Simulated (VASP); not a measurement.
# InSb in VASP: further runs, part 2 of 2

VASP 6.6.1. The steps go on from the part before.

## 3. Work function, PBEsol

This run uses another cell than the first one, of 39.73 Å³/atom, 0.630 times its volume.

INCAR

```
SYSTEM = InSb
PREC = Accurate ; ENCUT = 520
EDIFF = 1E-6 ; ISMEAR = 1
SIGMA = 0.1 ; LREAL = .FALSE.
LASPH = .TRUE. ; NELM = 60
ALGO = Fast ; ISIF = 2
LWAVE = .FALSE. ; LCHARG = .TRUE.
LDIPOL = .TRUE. ; IDIPOL = 3
DIPOL = 0.5 0.5 0.500 ; GGA = PS
LVHAR = .TRUE. ; LVACPOTAV = .TRUE.
KPAR = 8
```

KPOINTS

```
Automatic mesh
0
G
  6 8 1
  0 0 0
```

POSCAR

```
InSb
1.0
    6.4782000000      0.0000000000      0.0000000000
    0.0000000000      4.5807791500      0.0000000000
    0.0000000000      0.0000000000     18.7423374480
In Sb
7 7
Direct
    0.5000000000      0.5000000000      0.1333878449
    0.0000000000      0.0000000000      0.2555918965
    0.5000000000      0.5000000000      0.3777959483
    0.0000000000      0.0000000000      0.5000000000
    0.5000000000      0.5000000000      0.6222040517
    0.0000000000      1.0000000000      0.7444081035
    0.5000000000      0.5000000000      0.8666121551
    0.7500000000      0.0000000000      0.1333878449
    0.2500000000      0.5000000000      0.2555918965
    0.7500000000      0.0000000000      0.3777959483
    0.2500000000      0.5000000000      0.5000000000
    0.7500000000      1.0000000000      0.6222040517
    0.2500000000      0.5000000000      0.7444081035
    0.7500000000      0.0000000000      0.8666121551
```

Potentials or basis: VASP PAW PBE potentials, release 64 (In_d, Sb).

Command:

```
$ cat potpaw_PBE.64/In_d/POTCAR potpaw_PBE.64/Sb/POTCAR > POTCAR
$ mpirun -np 8 vasp_std > vasp.out
```

OUTCAR:

```text
SYSTEM = InSb
   PREC = Accurate
   ENCUT = 520
   EDIFF = 1E-6
   ISMEAR = 1
   LREAL = .FALSE.
   LASPH = .TRUE.
   NELM = 60
   ISIF = 2
   GGA = PS

 ion  position               nearest neighbor table
   1  0.500  0.500  0.133-   9 2.81   8 2.81   8 2.81
   2  0.000  0.000  0.256-   8 2.81   9 2.81   9 2.81  10 2.81
   3  0.500  0.500  0.378-  11 2.81  10 2.81  10 2.81   9 2.81
   4  0.000  0.000  0.500-  10 2.81  12 2.81  11 2.81  11 2.81
   5  0.500  0.500  0.622-  11 2.81  12 2.81  12 2.81  13 2.81
   6  0.000  0.000  0.744-  14 2.81  13 2.81  13 2.81  12 2.81
[... 1796 lines left out ...]
  energy-cutoff  :      520.00
  volume of cell :      556.18
      direct lattice vectors                 reciprocal lattice vectors
     6.478200000  0.000000000  0.000000000     0.154363867  0.000000000  0.000000000
     0.000000000  4.580779150  0.000000000     0.000000000  0.218303474  0.000000000
     0.000000000  0.000000000 18.742337448     0.000000000  0.000000000  0.053355138

 POSITION                                       TOTAL-FORCE (eV/Angst)
 -----------------------------------------------------------------------------------
      3.23910      2.29039      2.50000         0.599359     -0.000000      0.657644
      0.00000      0.00000      4.79039        -0.271450     -0.000000      0.139740
      3.23910      2.29039      7.08078         0.199560     -0.000000      0.064615
      0.00000      0.00000      9.37117        -0.108031     -0.000000      0.000000
      3.23910      2.29039     11.66156         0.199560     -0.000000     -0.064615
      0.00000      0.00000     13.95195        -0.271450      0.000000     -0.139740
      3.23910      2.29039     16.24234         0.599359      0.000000     -0.657644
      4.85865      0.00000      2.50000        -0.023401     -0.000000     -0.958905
      1.61955      2.29039      4.79039        -0.388228     -0.000000     -0.230500
      4.85865      0.00000      7.08078        -0.006382     -0.000000      0.060281
      1.61955      2.29039      9.37117        -0.110887     -0.000000      0.000000
      4.85865      0.00000     11.66156        -0.006382     -0.000000     -0.060281
      1.61955      2.29039     13.95195        -0.388228     -0.000000      0.230500
      4.85865      0.00000     16.24234        -0.023401     -0.000000      0.958905
 -----------------------------------------------------------------------------------
    total drift:                                0.003232     -0.000000      0.000000

  FREE ENERGIE OF THE ION-ELECTRON SYSTEM (eV)
  ---------------------------------------------------
  free  energy   TOTEN  =       -50.9146176202 eV

  energy  without entropy=      -50.9170543853  energy(sigma->0) =      -50.91542988
```

stdout:

```text
POSCAR found type information on POSCAR InSb
 POSCAR found :  2 types and      14 ions
 scaLAPACK will be used
 -----------------------------------------------------------------------------
[... 92 lines left out ...]
|     Did not find any points to average over, which means that no vacuum     |
|     field-free region was found. Please increase the size of  your cell     |
|     in the dimension of the dipole correction to obtain accurate            |
|     workfunction values.                                                    |
|                                                                             |
 -----------------------------------------------------------------------------
```

It took 2.5 min on 8 MPI ranks of AMD EPYC 9R45 (Zen 5), shared host; peak memory 0.91 GiB.

Results:

| Property | Result |
| --- | --- |
| Free energy | -50.9146 eV |
| Largest force | 0.959 eV/Å |
| Band gap on the k mesh | none (metal or under the smearing width) |

Forces in eV/Å, atoms in the order of the input:
```
In   0.599  0.000  0.658
In  -0.271  0.000  0.140
In   0.200  0.000  0.065
In  -0.108  0.000  0.000
In   0.200  0.000 -0.065
In  -0.271  0.000 -0.140
In   0.599  0.000 -0.658
Sb  -0.023  0.000 -0.959
Sb  -0.388  0.000 -0.231
Sb  -0.006  0.000  0.060
Sb  -0.111  0.000  0.000
Sb  -0.006  0.000 -0.060
Sb  -0.388  0.000  0.231
Sb  -0.023  0.000  0.959
```

Levels at points of the mesh, in eV from the Fermi level:
```tsv
k point	band 59	band 60	band 61	band 62	band 63	band 64	band 65	band 66	band 67	band 68
(0.00, 0.00, 0.00)	-0.84	-0.52	-0.18	-0.08	0.04	0.11	0.81	1.30	1.35	1.57
(0.50, 0.00, 0.00)	-1.14	-0.85	-0.79	-0.59	-0.27	-0.02	0.33	1.05	1.10	1.44
(0.00, 0.50, 0.00)	-1.98	-1.58	-1.55	-0.61	-0.12	0.07	0.63	1.46	1.50	1.55
(0.50, 0.50, 0.00)	-1.41	-1.30	-1.28	-0.76	-0.28	-0.13	0.54	1.28	1.56	2.39
```

Caveat: the PAW data sets were made with another functional, which shifts forces and pressure a little. The run has no spin-orbit coupling, so splittings on Sb are missing.

Checking the settings:

There is a warning in the output of the VASP run above:

```
The minimum charge density times volume of the cell along the axis
of the dipole correction is larger 1E-1, which could mean that your
workfunction is not accurate as there is no field free region in
your cell. Please consider either increasing the size of your cell
along the dipole correction (vacuum dimension) or perhaps
increasing the precision of your calculation.
```

The vacuum is too thin. The density hasn't died away where the dipole correction puts its step in the potential, so the correction isn't reliable.

The run was repeated with 8 Å more vacuum around the slab, and nothing else changed.

The warning no longer appears.

|  | first run | second run |
| --- | --- | --- |
| energy per atom, σ → 0 (eV) | -3.6368 | -3.6395 |
| largest force on an atom (eV/Å) | 0.959 | 1.053 |

With the change the largest force rises by 0.094 eV/Å and the energy per atom falls by 0.0027 eV. As far as this setting goes, the second run's values are the better ones. The other settings are as before, and weren't tested. A separate warning, that VASP found no points to average the vacuum level over, does appear in the second run's output, so the level should be checked against the potential.

Both runs used VASP 6.6.1, the later one in a build with local bug fixes that don't change this comparison. The second took 50 min on one core of an Intel Xeon 6975P-C, on a shared host.
